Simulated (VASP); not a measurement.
The system is KMgF3.

```
K Mg F
1.0
     3.98590    0.00000    0.00000
     0.00000    3.98590    0.00000
     0.00000    0.00000    3.98590
K Mg F
1 1 3
Direct
  0.50000 0.50000 0.50000
  0.00000 0.00000 0.00000
  0.50000 0.00000 0.00000
  0.00000 0.50000 0.00000
  0.00000 0.00000 0.50000
```

* Program: VASP 6.6.1
* Task: relaxation of cell and atoms
* Functional: RPBE
* Potentials or basis: VASP PAW PBE potentials, release 64 (K_sv, Mg_sv, F)
* Cutoff: 600 eV
* k mesh: 6 × 6 × 6
* Occupations: gaussian, width 0.01 eV
* Spin: no spin polarisation

At the start: pressure 7.9 GPa; volume 12.67 Å³/atom.

Question: Where does the relaxation end?

Answer: Over 3 steps the energy falls by 32.9 meV/atom and the volume is 14.14 Å³/atom (+11.7 %); space group Pm-3m (No. 221, to 0.1 Å) before and after.

The path:
```csv
step,energy change (eV),largest force (eV/Å),pressure (GPa),volume (Å³)
1,0.0000,0.0000,7.92,63.33
2,-0.1594,0.0000,1.20,69.24
3,-0.1644,0.0000,-0.10,70.72
```

Final structure:
```cif
data_structure
_symmetry_space_group_name_H-M 'P 1'
_symmetry_Int_Tables_number 1
_cell_length_a 4.1354
_cell_length_b 4.1354
_cell_length_c 4.1354
_cell_angle_alpha 90.000
_cell_angle_beta 90.000
_cell_angle_gamma 90.000
_cell_volume 70.72
loop_
_atom_site_label
_atom_site_type_symbol
_atom_site_fract_x
_atom_site_fract_y
_atom_site_fract_z
_atom_site_occupancy
K1 K 0.50000 0.50000 0.50000 1
Mg1 Mg 0.00000 0.00000 0.00000 1
F1 F 0.50000 0.00000 0.00000 1
F2 F 0.00000 0.50000 0.00000 1
F3 F 0.00000 0.00000 0.50000 1
```

Caveat: the cutoff is under 1.25 times the usual one of these potentials, so pressure, stress and relaxed cells hold a basis-set (Pulay) error; the PAW data sets were made with another functional, which shifts forces and pressure a little.

Checking the settings:

There is a fault in the input of the VASP run above. ENCUT = 600 eV leaves little margin over the default cutoff (ENMAX) of the Mg_sv potential. An incomplete basis shows most in the stress, where it acts as a false pressure (Pulay stress), and so also in a relaxed cell. The usual choice for stresses is about 1.3 times the largest ENMAX.

So the calculation was run again with this line in the INCAR, all else as before:

```
ENCUT = 650
```

|  | first run | second run |
| --- | --- | --- |
| relaxed volume per atom (Å³) | 14.14 | 14.13 |
| relaxed length of the first cell vector (Å) | 4.135 | 4.134 |

Here the values hardly move, which could only be known by checking.

Both runs used VASP 6.6.1, the later one in a build with local bug fixes that don't change this comparison. The second took 92 s on one core of an Intel Xeon Platinum 8375C, on a shared host.

Launch command:

```sh
cat potpaw_PBE.64/K_sv/POTCAR potpaw_PBE.64/Mg_sv/POTCAR potpaw_PBE.64/F/POTCAR > POTCAR
mpirun -np 1 vasp_std > vasp.out
```
